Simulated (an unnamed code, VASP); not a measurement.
# Te2Mo in two plane-wave programs

Wanted: the spread between two codes on one cell, functional and k mesh. The cell is taken from a series of runs on this material, whose earlier steps may have relaxed, scaled, displaced or heated it; both programs get it as it stands.

Calculated with the unnamed code; plane waves, with VASP 6.6.1 beside it; PBEsol.

**1. The starting structure**

The cell holds 3 atoms: 1 Mo and 2 Te. Its edges and angles: a = 3.491 Å, b = 3.465 Å, c = 31.000 Å, α = 90.0°, β = 90.0°, γ = 120.2°. Vacuum lies along c.

Structure file:

```cif
data_structure
_symmetry_space_group_name_H-M 'P 1'
_symmetry_Int_Tables_number 1
_cell_length_a 3.4910
_cell_length_b 3.4648
_cell_length_c 31.0000
_cell_angle_alpha 90.000
_cell_angle_beta 90.000
_cell_angle_gamma 120.250
_cell_volume 323.91
loop_
_atom_site_label
_atom_site_type_symbol
_atom_site_fract_x
_atom_site_fract_y
_atom_site_fract_z
_atom_site_occupancy
Mo1 Mo 0.33278 0.66556 0.32258 1
Te2 Te 0.66694 0.33389 0.38097 1
Te3 Te 0.66694 0.33389 0.26419 1
```

**2. VASP: zone-centre phonons, PBEsol, pair 1**

Second derivatives magnify differences that forces hide, and they need a tight electronic threshold.

Lines of VASP's logs that name or quote its potential files are left out.

Contents of INCAR:

```
SYSTEM = Te2Mo
PREC = Accurate
ENCUT = 500
EDIFF = 1E-08
NELM = 120
ISMEAR = 0
SIGMA = 0.01
LREAL = .FALSE.
ALGO = Normal
GGA = PS
NBANDS = 19
LASPH = .TRUE.
LORBIT = 11
LWAVE = .FALSE.
LCHARG = .FALSE.
ISIF = 2
LDIPOL = .TRUE.
IDIPOL = 3
DIPOL = 0.5 0.5 0.323
LVHAR = .TRUE.
IBRION = 8
GGA_COMPAT = .FALSE.
EFERMI = MIDGAP
NELMDL = -8
KPAR = 2
```

Contents of POSCAR:

```
Te2Mo
1.0
    3.4909760873      0.0000000000      0.0000000000
   -1.7454880436      2.9930412359      0.0000000000
    0.0000000000      0.0000000000     31.0000000000
Mo Te
1 2
Direct
    0.3327812693      0.6655625387      0.3225806452
    0.6669426987      0.3338853973      0.3809742316
    0.6669426987      0.3338853973      0.2641870588
```

Contents of KPOINTS:

```
Automatic mesh
0
Gamma
9 9 1
0 0 0
```

Potentials, in the order of the species: Mo_sv and Te (PBE family, release 64).

Launch:

```sh
$ mpirun -np 2 vasp_std
```

Numbers of over 12 decimals in the logs are rounded to 6 here.

The log of the run:

```text
[banner, memory and clock lines left out]
running    2 mpi-ranks, on    1 nodes
 distrk:  each k-point on    1 cores,    2 groups
 distr:  one band on    1 cores,    1 groups

 POSCAR found type information on POSCAR MoTe
 POSCAR found :  2 types and       3 ions
|                                                                             |
|               ----> ADVICE to this user running VASP <----                  |
|                                                                             |
|     You enforced a specific xc type in the INCAR file but a different       |
|     [... a line on the potential file left out ...]
|     I HOPE YOU KNOW WHAT YOU ARE DOING!                                     |
|                                                                             |

 LDA part: xc-table for (Slater+PW92), standard interpolation
 POSCAR, INCAR and KPOINTS ok, starting setup
 FFT: planning ... GRIDC
 FFT: planning ... GRID_SOFT
 FFT: planning ... GRID
 WAVECAR not read
 entering main loop
       N       E                     dE             d eps       ncg     rms          rms(c)
DAV:   1     0.129449799430E+03    0.12945E+03   -0.11926E+04  1350   0.964E+02
DAV:   2    -0.951716667795E+01   -0.13897E+03   -0.13633E+03  1345   0.190E+02
DAV:   3    -0.201686411135E+02   -0.10651E+02   -0.10576E+02  1354   0.468E+01
DAV:   4    -0.203737102129E+02   -0.20507E+00   -0.20445E+00  1392   0.668E+00
DAV:   5    -0.203759248049E+02   -0.22146E-02   -0.22144E-02  1256   0.779E-01
DAV:   6    -0.203759931768E+02   -0.68372E-04   -0.68371E-04  1422   0.111E-01
DAV:   7    -0.203759939536E+02   -0.77678E-06   -0.77648E-06  1266   0.120E-02
DAV:   8    -0.203759939827E+02   -0.29107E-07   -0.28741E-07  1422   0.163E-03    0.168E+01
DAV:   9    -0.198837629452E+02    0.49223E+00   -0.41077E+00  1011   0.120E+01    0.622E+00
DAV:  10    -0.198701902659E+02    0.13573E-01   -0.42139E+00   998   0.974E+00    0.455E+00
DAV:  11    -0.196140999669E+02    0.25609E+00   -0.12749E+00   986   0.587E+00    0.152E+00
DAV:  12    -0.196172040950E+02   -0.31041E-02   -0.99374E-02  1183   0.169E+00    0.940E-01
DAV:  13    -0.196099487044E+02    0.72554E-02   -0.37148E-02  1064   0.113E+00    0.198E-01
DAV:  14    -0.196099184197E+02    0.30285E-04   -0.13441E-03  1159   0.219E-01    0.107E-01
[...]
DAV:  23    -0.196108598009E+02   -0.52657E-05   -0.12775E-07  1187   0.177E-03    0.885E-04
DAV:  24    -0.196108633334E+02   -0.35325E-05   -0.76438E-08   976   0.661E-04    0.617E-04
DAV:  25    -0.196108647810E+02   -0.14476E-05   -0.18377E-08   995   0.587E-04    0.101E-04
DAV:  26    -0.196108658246E+02   -0.10436E-05   -0.11110E-08   842   0.375E-04    0.381E-04
DAV:  27    -0.196108661298E+02   -0.30515E-06    0.12671E-09   917   0.163E-04    0.113E-04
DAV:  28    -0.196108662178E+02   -0.87990E-07    0.27598E-09   720   0.592E-05    0.726E-05
DAV:  29    -0.196108662762E+02   -0.58415E-07    0.25177E-09   744   0.948E-05    0.430E-05
DAV:  30    -0.196108662840E+02   -0.78244E-08    0.29771E-09   629   0.243E-05
   1 F= -.19610866E+02 E0= -.19610866E+02  d E =0.000000E+00
 Linear response reoptimize wavefunctions to high precision
DAV:   1    -0.196108662876E+02   -0.36421E-08    0.29916E-09   678   0.187E-05
DAV:   2    -0.196108662876E+02    0.72760E-10    0.30145E-09   625   0.499E-06
DAV:   3    -0.196108662876E+02   -0.54570E-10    0.30106E-09   592   0.216E-06
 Linear response DOF=           6
 Linear response progress:
  Degree of freedom:   1/  6
       N       E                     dE             d eps       ncg     rms          rms(c)
RMM:   1    -0.779470993979E+00   -0.77947E+00    0.42216E+00  1672   0.208E+01
RMM:   2    -0.577553534793E+00    0.20192E+00   -0.30696E-01  2361   0.367E+00    0.129E-01
RMM:   3    -0.577800923949E+00   -0.24739E-03   -0.65546E-03  2969   0.521E-01    0.665E-02
RMM:   4    -0.577097244321E+00    0.70368E-03   -0.52415E-04  3358   0.142E-01    0.269E-02
RMM:   5    -0.576919415891E+00    0.17783E-03   -0.73724E-05  3443   0.432E-02    0.462E-03
RMM:   6    -0.576964325205E+00   -0.44909E-04   -0.39046E-05  3349   0.146E-02    0.197E-03
[...]
RMM:   4    -0.575655485724E+00    0.72442E-03   -0.56559E-04  2028   0.144E-01    0.281E-02
RMM:   5    -0.575482551056E+00    0.17293E-03   -0.83443E-05  2029   0.460E-02    0.118E-02
RMM:   6    -0.575491230370E+00   -0.86793E-05   -0.20065E-05  1870   0.203E-02    0.448E-03
RMM:   7    -0.575529315420E+00   -0.38085E-04   -0.41200E-06  1880   0.873E-03    0.146E-03
RMM:   8    -0.575542224720E+00   -0.12909E-04   -0.21645E-06  2095   0.360E-03    0.612E-04
RMM:   9    -0.575539078462E+00    0.31463E-05   -0.52205E-07  2033   0.164E-03    0.119E-04
RMM:  10    -0.575540049294E+00   -0.97083E-06   -0.26030E-07  2144   0.743E-04    0.598E-05
RMM:  11    -0.575540852687E+00   -0.80339E-06   -0.23897E-07  2050   0.403E-04    0.491E-05
RMM:  12    -0.575541418308E+00   -0.56562E-06    0.19007E-08  2055   0.248E-04    0.157E-05
RMM:  13    -0.575541546953E+00   -0.12864E-06   -0.13961E-07  2228   0.143E-04    0.776E-06
RMM:  14    -0.575541631022E+00   -0.84069E-07    0.53108E-08  2212   0.911E-05    0.249E-06
RMM:  15    -0.575541685000E+00   -0.53978E-07   -0.49085E-08  2182   0.630E-05    0.233E-06
[...]
RMM:   9    -0.697695633816E+00   -0.17433E-03   -0.41717E-06  1721   0.102E-02    0.366E-03
RMM:  10    -0.697758012095E+00   -0.62378E-04    0.20706E-06  1668   0.565E-03    0.161E-03
RMM:  11    -0.697790338228E+00   -0.32326E-04    0.10919E-06  1706   0.352E-03    0.107E-03
RMM:  12    -0.697817416085E+00   -0.27078E-04   -0.53492E-07  1669   0.261E-03    0.125E-03
RMM:  13    -0.697824832304E+00   -0.74162E-05   -0.22146E-06  1805   0.173E-03    0.325E-04
RMM:  14    -0.697832040353E+00   -0.72080E-05    0.14441E-06  1723   0.148E-03    0.241E-04
[...]
RMM:  21    -0.697816267338E+00   -0.42235E-07   -0.38763E-08  1843   0.319E-05    0.273E-06
RMM:  22    -0.697816419769E+00   -0.15243E-06    0.34289E-08  1692   0.290E-05    0.184E-06
RMM:  23    -0.697816528547E+00   -0.10878E-06   -0.12960E-08  1728   0.256E-05    0.121E-06
RMM:  24    -0.697816693817E+00   -0.16527E-06    0.23576E-08  1626   0.250E-05    0.575E-07
RMM:  25    -0.697816752861E+00   -0.59044E-07    0.39929E-09  1399   0.239E-05    0.498E-07
RMM:  26    -0.697816775423E+00   -0.22561E-07    0.18377E-08  1333   0.236E-05    0.379E-07
RMM:  27    -0.697816788338E+00   -0.12915E-07    0.58944E-09  1308   0.235E-05    0.216E-07
RMM:  28    -0.697816787942E+00    0.39527E-09    0.27648E-08  1030   0.232E-05    0.938E-08
 first order change of Fermi-energy  -0.66021E-01
 force on displaced ion       1 direction 3 :  -0.000  -0.005 -49.500
 Linear response progress:
  Degree of freedom:   4/  6
       N       E                     dE             d eps       ncg     rms          rms(c)
RMM:   1    -0.401619912041E-01   -0.40162E-01   -0.95091E-03  3849   0.949E-01
RMM:   2    -0.367265926704E-01    0.34354E-02   -0.40421E-03  2668   0.304E-01    0.750E-02
RMM:   3    -0.367780101750E-01   -0.51418E-04   -0.25910E-04  2685   0.760E-02    0.429E-02
RMM:   4    -0.367814447852E-01   -0.34346E-05   -0.17628E-05  2736   0.234E-02    0.259E-02
RMM:   5    -0.367898313115E-01   -0.83865E-05   -0.59507E-06  2608   0.159E-02    0.291E-03
RMM:   6    -0.367829461324E-01    0.68852E-05   -0.39230E-07  2829   0.400E-03    0.810E-04
RMM:   7    -0.367806526365E-01    0.22935E-05   -0.11921E-08  2881   0.113E-03    0.636E-04
RMM:   8    -0.367802274667E-01    0.42517E-06   -0.62771E-08  2733   0.324E-04    0.340E-04
RMM:   9    -0.367800160678E-01    0.21140E-06   -0.77185E-09  2636   0.193E-04    0.480E-05
RMM:  10    -0.367800458505E-01   -0.29783E-07   -0.30735E-08  3003   0.636E-05    0.267E-05
RMM:  11    -0.367800362185E-01    0.96320E-08   -0.10775E-08  2816   0.226E-05    0.895E-06
 first order change of Fermi-energy  -0.24760E-03
 force on displaced ion       2 direction 1 :  -6.922  -0.003   0.000
 Linear response progress:
  Degree of freedom:   5/  6
       N       E                     dE             d eps       ncg     rms          rms(c)
RMM:   1    -0.398917479370E-01   -0.39892E-01   -0.10600E-02  2327   0.944E-01
RMM:   2    -0.364423218247E-01    0.34494E-02   -0.41058E-03  1621   0.304E-01    0.749E-02
RMM:   3    -0.364893532075E-01   -0.47031E-04   -0.25793E-04  1612   0.754E-02    0.427E-02
RMM:   4    -0.364919484762E-01   -0.25953E-05   -0.14623E-05  1661   0.232E-02    0.258E-02
RMM:   5    -0.364991928673E-01   -0.72444E-05   -0.32327E-06  1593   0.160E-02    0.375E-03
RMM:   6    -0.364963266686E-01    0.28662E-05   -0.17346E-06  1591   0.495E-03    0.211E-03
RMM:   7    -0.364909843742E-01    0.53423E-05    0.11053E-07  1632   0.236E-03    0.563E-04
RMM:   8    -0.364900689652E-01    0.91541E-06    0.18728E-08  1774   0.578E-04    0.493E-04
RMM:   9    -0.364898688836E-01    0.20008E-06   -0.56819E-09  1728   0.187E-04    0.123E-04
RMM:  10    -0.364897581515E-01    0.11073E-06    0.20940E-08  1767   0.697E-05    0.159E-05
RMM:  11    -0.364897274646E-01    0.30687E-07    0.11717E-09  1712   0.239E-05    0.761E-06
RMM:  12    -0.364897171683E-01    0.10296E-07   -0.30743E-09  1740   0.147E-05    0.257E-06
RMM:  13    -0.364897164850E-01    0.68336E-09    0.61894E-09  1586   0.834E-06    0.140E-06
 first order change of Fermi-energy   0.43461E-02
 force on displaced ion       2 direction 2 :  -0.000  -6.968  -0.101
 Linear response progress:
  Degree of freedom:   6/  6
       N       E                     dE             d eps       ncg     rms          rms(c)
RMM:   1    -0.120413900096E+00   -0.12041E+00   -0.17887E-02  2458   0.169E+00
RMM:   2    -0.869448825752E-01    0.33469E-01   -0.13659E-02  1639   0.563E-01    0.333E-01
RMM:   3    -0.819917036384E-01    0.49532E-02   -0.21232E-02  1622   0.450E-01    0.240E-01
[... 5 lines left out ...]
RMM:   9    -0.804055972988E-01   -0.45140E-04   -0.11607E-06  1609   0.341E-03    0.148E-03
RMM:  10    -0.804432308322E-01   -0.37634E-04   -0.88606E-07  1551   0.269E-03    0.831E-04
RMM:  11    -0.804690695706E-01   -0.25839E-04   -0.62992E-07  1574   0.191E-03    0.516E-04
RMM:  12    -0.804910092954E-01   -0.21940E-04   -0.60234E-07  1645   0.148E-03    0.282E-04
RMM:  13    -0.804924250403E-01   -0.14157E-05   -0.31206E-07  1694   0.946E-04    0.164E-04
RMM:  14    -0.804942049374E-01   -0.17799E-05    0.14691E-08  1693   0.618E-04    0.199E-04
[...]
RMM:  19    -0.804894802108E-01    0.10468E-06   -0.91335E-08  1697   0.280E-05    0.115E-05
RMM:  20    -0.804893323568E-01    0.14785E-06   -0.45842E-08  1682   0.283E-05    0.588E-06
RMM:  21    -0.804893654155E-01   -0.33059E-07   -0.51474E-08  1568   0.170E-05    0.332E-06
RMM:  22    -0.804894078439E-01   -0.42428E-07   -0.22579E-08  1559   0.154E-05    0.191E-06
RMM:  23    -0.804894535977E-01   -0.45754E-07   -0.21992E-08  1453   0.136E-05    0.836E-07
RMM:  24    -0.804895005173E-01   -0.46920E-07   -0.19391E-08  1400   0.129E-05    0.537E-07
RMM:  25    -0.804895298119E-01   -0.29295E-07   -0.84965E-09  1391   0.127E-05    0.379E-07
RMM:  26    -0.804895339188E-01   -0.41069E-08   -0.12288E-08  1036   0.119E-05    0.267E-07
 first order change of Fermi-energy   0.11461E+01
 force on displaced ion       2 direction 3 :  -0.000  -0.100  -6.987
 Linear response finished
```

OUTCAR, selected parts (step 2):

```text
ion  position               nearest neighbor table
   1  0.333  0.666  0.323-   2 2.70   3 2.70   2 2.70   3 2.70   2 2.70   3 2.70
   2  0.667  0.334  0.381-   1 2.70   1 2.70   1 2.70   3 3.62
   3  0.667  0.334  0.264-   1 2.70   1 2.70   1 2.70   2 3.62

  LATTYP: Found a base centered orthorhombic cell.
 ALAT       =     3.4909760873
 B/A-ratio  =     1.7147302995
 C/A-ratio  =     8.8800379105

 Subroutine GETGRP returns: Found  4 space group operations
 (whereof  2 operations were pure point group operations)

The static configuration has the point symmetry C_1h.
 The point group associated with its full space group is C_2v.

 Found     25 irreducible k-points:

   k-points           NKPTS =     25   k-points in BZ     NKDIM =     25   number of bands    NBANDS=     19

   dimension x,y,z NGX =    28 NGY =   28 NGZ =  240
   dimension x,y,z NGXF=    56 NGYF=   56 NGZF=  480

   ENCUT  =  500.0 eV  36.75 Ry    6.06 a.u.   6.36  6.32 56.52*2*pi/ulx,y,z

   NELECT =      26.0000    total number of electrons

 k-points in reciprocal lattice and weights: Automatic mesh
   0.00000000  0.00000000  0.00000000       0.012
   0.11111111  0.00000000  0.00000000       0.049
   0.22222222  0.00000000  0.00000000       0.049
   0.33333333  0.00000000  0.00000000       0.049
   0.44444444  0.00000000  0.00000000       0.049
   0.00000000  0.11111111  0.00000000       0.025
   0.11111111  0.11111111  0.00000000       0.049
   0.22222222  0.11111111  0.00000000       0.049
   0.33333333  0.11111111  0.00000000       0.049
[...]
0.00000000  0.44444444  0.00000000       0.025
   0.11111111  0.44444444  0.00000000       0.025

 dipolmoment           0.000000      0.000000     -0.000000 electrons x Angstroem

 average (electrostatic) potential at core
       1 -83.0508       2 -95.8132       3 -95.8132

  Total        0.1791359      0.6672717      0.1009589      0.0000000      0.0000000      0.0000000
  in kB        0.8860781      3.3005935      0.4993833      0.0000000      0.0000000      0.0000000
  external PRESSURE =       1.5620183 kB  Pullay stress =       0.0000000 kB

  energy-cutoff  :      500.00
  volume of cell :      323.91
      direct lattice vectors                 reciprocal lattice vectors
     3.490976087  0.000000000  0.000000000     0.286452836  0.167054164  0.000000000
    -1.745488044  2.993041236  0.000000000     0.000000000  0.334108327  0.000000000
     0.000000000  0.000000000 31.000000000     0.000000000  0.000000000  0.032258065

 POSITION                                       TOTAL-FORCE (eV/Angst)
 -----------------------------------------------------------------------------------
     -0.00000      1.99206     10.00000        -0.000000     -0.000817      0.000000
      1.74549      0.99933     11.81020         0.000000      0.000409      0.030319
      1.74549      0.99933      8.18980         0.000000      0.000409     -0.030319
 -----------------------------------------------------------------------------------
    total drift:                                0.000000     -0.000027     -0.000001

 Eigenvectors and eigenvalues of the dynamical matrix
 ----------------------------------------------------

   1 f  =   11.695339 THz    73.483982 2PiTHz  390.114516 cm-1    48.368014 meV
             X         Y         Z           dx          dy          dz
     -0.000000  1.992056 10.000000    -0.000000   -0.000000    0.963208
      1.745488  0.999333 11.810201    -0.000000   -0.002244   -0.190027
      1.745488  0.999333  8.189799     0.000000    0.002244   -0.190027

   2 f  =    7.174155 THz    45.076546 2PiTHz  239.304056 cm-1    29.669908 meV
             X         Y         Z           dx          dy          dz
     -0.000000  1.992056 10.000000     0.000000    0.852367    0.000000
      1.745488  0.999333 11.810201    -0.000000   -0.369651   -0.009658
      1.745488  0.999333  8.189799    -0.000000   -0.369651    0.009658

   3 f  =    7.141987 THz    44.874427 2PiTHz  238.231042 cm-1    29.536871 meV
             X         Y         Z           dx          dy          dz
     -0.000000  1.992056 10.000000     0.852437   -0.000000    0.000000
      1.745488  0.999333 11.810201    -0.369697    0.000000    0.000000
      1.745488  0.999333  8.189799    -0.369697    0.000000   -0.000000

   4 f  =    5.216649 THz    32.777173 2PiTHz  174.008683 cm-1    21.574317 meV
             X         Y         Z           dx          dy          dz
     -0.000000  1.992056 10.000000     0.000000   -0.011740    0.000000
      1.745488  0.999333 11.810201    -0.000000    0.004938   -0.707041
      1.745488  0.999333  8.189799    -0.000000    0.004938    0.707041

   5 f  =    3.553013 THz    22.324237 2PiTHz  118.515746 cm-1    14.694073 meV
             X         Y         Z           dx          dy          dz
     -0.000000  1.992056 10.000000    -0.000000   -0.000000   -0.004244
      1.745488  0.999333 11.810201    -0.000000   -0.707096   -0.002403
      1.745488  0.999333  8.189799     0.000000    0.707096   -0.002403

   6 f  =    3.545988 THz    22.280102 2PiTHz  118.281441 cm-1    14.665023 meV
             X         Y         Z           dx          dy          dz
     -0.000000  1.992056 10.000000     0.000000   -0.000000   -0.000000
      1.745488  0.999333 11.810201     0.707107   -0.000000   -0.000000
      1.745488  0.999333  8.189799    -0.707107    0.000000   -0.000000

   7 f/i=    0.001017 THz     0.006389 2PiTHz    0.033919 cm-1     0.004205 meV
             X         Y         Z           dx          dy          dz
     -0.000000  1.992056 10.000000     0.522830    0.000000   -0.000000
      1.745488  0.999333 11.810201     0.602764    0.000000   -0.000000
      1.745488  0.999333  8.189799     0.602764    0.000000    0.000000

   8 f/i=    0.001307 THz     0.008209 2PiTHz    0.043581 cm-1     0.005403 meV
             X         Y         Z           dx          dy          dz
     -0.000000  1.992056 10.000000     0.000000   -0.522812    0.000000
      1.745488  0.999333 11.810201     0.000000   -0.602772    0.000131
      1.745488  0.999333  8.189799     0.000000   -0.602772   -0.000131

   9 f/i=    3.337067 THz    20.967411 2PiTHz  111.312575 cm-1    13.800994 meV
             X         Y         Z           dx          dy          dz
     -0.000000  1.992056 10.000000    -0.000000   -0.000000   -0.268724
      1.745488  0.999333 11.810201     0.000000    0.003121   -0.681090
      1.745488  0.999333  8.189799    -0.000000   -0.003121   -0.681090

 ELASTIC MODULI CONTR FROM IONIC RELAXATION (kBar)
 Direction    XX          YY          ZZ          XY          YZ          ZX
 --------------------------------------------------------------------------------
 XX         -80.4915    -47.0599   -171.3059     -0.0000     -0.0000     -0.0000
 YY         -47.0599    -78.4582   -167.8019     -0.0000     -0.0000      0.0000
 ZZ        -171.3059   -167.8019   -454.4068     -0.0000     -0.0000      0.0000
 XY          -0.0000     -0.0000     -0.0000    -13.1075     -0.0000      0.0000
 YZ          -0.0000     -0.0000     -0.0000     -0.0000   -225.3700     -0.0000
 ZX          -0.0000      0.0000      0.0000      0.0000     -0.0000   -175.0134
 --------------------------------------------------------------------------------

 vacuum level on the upper side and lower side of the slab         2.956         2.956
```

This run has no spin polarisation, so a moment on Mo, if there is one, isn't seen. The gap is read on the k-mesh alone, so it is an upper bound where the band edges lie off the mesh. Energies printed during the response cycles are not total energies of the cell. The PAW data sets were made with PBE, which is usual practice but a small mismatch for other functionals.

**Correction: the dipole correction in a response run**

The input of VASP's phonon run in step 2 combines linear response (IBRION = 8) with the dipole correction (LDIPOL). VASP doesn't warn of that, but in this version the combination can spoil the modes that move atoms along the normal. The modes show it: a free slab can be moved in any direction at no cost, so three of them must be zero, yet only two lie within 10 cm⁻¹ of zero.

The rerun leaves the dipole correction out. Changes to INCAR:

```diff
-LDIPOL = .TRUE.
-IDIPOL = 3
-DIPOL = 0.5 0.5 0.323
-LVHAR = .TRUE.
-KPAR = 2
+KPAR = 4
```

KPAR shares the k points among the ranks. The runs side by side:

| run | LDIPOL |
| --- | --- |
| first run | on |
| rerun | off |
| finite displacements | on |

The modes in cm⁻¹, with imaginary ones negative and each column sorted, so that a row need not be the same vibration throughout:

| no. | first run | rerun | finite displacements |
| --- | --- | --- | --- |
| 1 | -111.3 | 0.0 | 0.0 |
| 2 | 0.0 | 0.0 | 0.0 |
| 3 | 0.0 | 0.0 | 0.0 |
| 4 | 118.3 | 118.3 | 118.3 |
| 5 | 118.5 | 118.5 | 118.5 |
| 6 | 174.0 | 174.0 | 174.0 |
| 7 | 238.2 | 238.2 | 238.2 |
| 8 | 239.3 | 239.3 | 239.3 |
| 9 | 390.1 | 296.7 | 296.8 |

Finite displacements (IBRION = 6) are an independent check, and do work with the dipole correction. Row by row, the rerun and that check differ by at most 0.2 cm⁻¹. Differences are taken before rounding. The first run was on 2 MPI ranks of Intel Xeon 6975P-C (Granite Rapids), shared host. The new runs used another build of VASP 6.6.1, on 4 MPI ranks of AMD EPYC (Zen 3) in a virtual machine, shared host.

Row by row, the first run and the rerun differ most at no. 1 (-111.3 against 0.0 cm⁻¹) and no. 9 (390.1 against 296.7 cm⁻¹). These values supersede the first ones. Other numbers and conclusions above still rest on the first settings, and may be off too.

(Part 1 of 3 ends here.)

[Lines on the potential files, build, host, timing and source positions are cut from VASP's logs without a mark.]

[Logs are printed without paths, hosts, clocks, repeated set-up lines and the standing remarks that a program may print on its own settings, such as how far it seeks lower states.]

[Hosts, paths, dates, database ids (printed as entryN), source tags and the programs' standing remarks are cut or masked in the printed files.]

[VASP runs that did not converge can be left out without a line of their own.]
